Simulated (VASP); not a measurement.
Wanted: the native input for a VASP 6.6.1 run.

* Task: single point
* Functional: PBE
* Potentials or basis: VASP PAW PBE potentials, release 64 (Mg_sv, Si, N)
* Cutoff: 600 eV
* k mesh: 6 × 6 × 2
* Occupations: gaussian, width 0.1 eV
* Spin: no spin polarisation
* Dipole correction: no
* Further INCAR settings: ALGO = Normal; EDIFF = 1e-06; NBANDS = 28

The structure of MgSiN lies in POSCAR:

```
MgSiN
1.0
    3.0601833300      0.0000000000      0.0000000000
    0.0000000000      3.4178082700      0.0000000000
    0.0000000000      0.0000000000      7.6278237400
Mg Si N
2 2 2
Direct
    0.5000000000      0.5000000000      0.1039999900
    0.0000000000      0.0000000000      0.8960000100
    0.0000000000      0.5000000000      0.3279999900
    0.5000000000      0.0000000000      0.6720000100
    0.0000000000      0.5000000000      0.9629999800
    0.5000000000      0.0000000000      0.0370000200
```

One way to write it, as run:

INCAR

```
SYSTEM = MgSiN
ALGO     = Normal         ! electronic algorithm
EDIFF    = 1E-6           ! SCF threshold, eV
ENCUT    = 600            ! plane-wave cutoff, eV
GGA      = PE             ! functional
GGA_COMPAT= .FALSE.      
ISIF     = 2              ! what is computed and relaxed
ISMEAR   = 0              ! smearing method
LASPH    = .TRUE.         ! aspherical terms in the spheres
LCHARG   = .FALSE.        ! write CHGCAR
LREAL    = .FALSE.        ! projectors in reciprocal space
LWAVE    = .FALSE.        ! write WAVECAR
NBANDS   = 28             ! bands
NELM     = 120            ! most SCF steps
PREC     = Accurate       ! precision mode
SIGMA    = 0.1            ! smearing width, eV
```

KPOINTS

```
k-points
0
G
  6 6 2
  0 0 0
```

Potentials or basis: VASP PAW PBE potentials, release 64 (Mg_sv, Si, N).

Command:

```sh
$ cat potpaw_PBE.64/Mg_sv/POTCAR potpaw_PBE.64/Si/POTCAR potpaw_PBE.64/N/POTCAR > POTCAR
$ mpirun -np 1 vasp_std > vasp.out
```

Results of the run:

| Item | Value |
| --- | --- |
| Pressure | 46.7 GPa |
| Largest force | 5.111 eV/Å |
| Band gap on the k mesh | zero (band 19 reaches 5.91 eV, above the bottom of band 20 at 3.66 eV) |

Caveat: the k points lie up to 0.41 Å⁻¹ apart; the cutoff is under 1.25 times the usual one of these potentials, so pressure, stress and relaxed cells hold a basis-set (Pulay) error; forces of over 1 eV/Å act on the atoms, so gaps and moduli don't describe the material at rest.

Wall time 94 s on 1 thread of AMD EPYC 9R45 (Zen 5) (shared host), peak memory 0.2 GiB.

Follow-up:

A setting needs another look in the VASP run above. ENCUT = 600 eV leaves little margin over the default cutoff (ENMAX) of the Mg_sv potential. An incomplete basis shows most in the stress, where it acts as a false pressure (Pulay stress), and so also in a relaxed cell. The usual choice for stresses is about 1.3 times the largest ENMAX.

The run was repeated with this line in the INCAR, and nothing else changed:

```
ENCUT = 650
```

|  | first run | second run |
| --- | --- | --- |
| pressure (GPa) | 46.74 | 46.50 |
| largest force on an atom (eV/Å) | 5.111 | 5.109 |

With the change the pressure falls by 0.24 GPa. As far as this setting goes, the second run's values are the better ones. The other settings and the input cell are as before, and weren't tested.

Both runs used VASP 6.6.1, the later one in a build with local bug fixes that don't change this comparison. The second took 70 s on one core of an Intel Xeon Platinum 8375C, on a shared host.
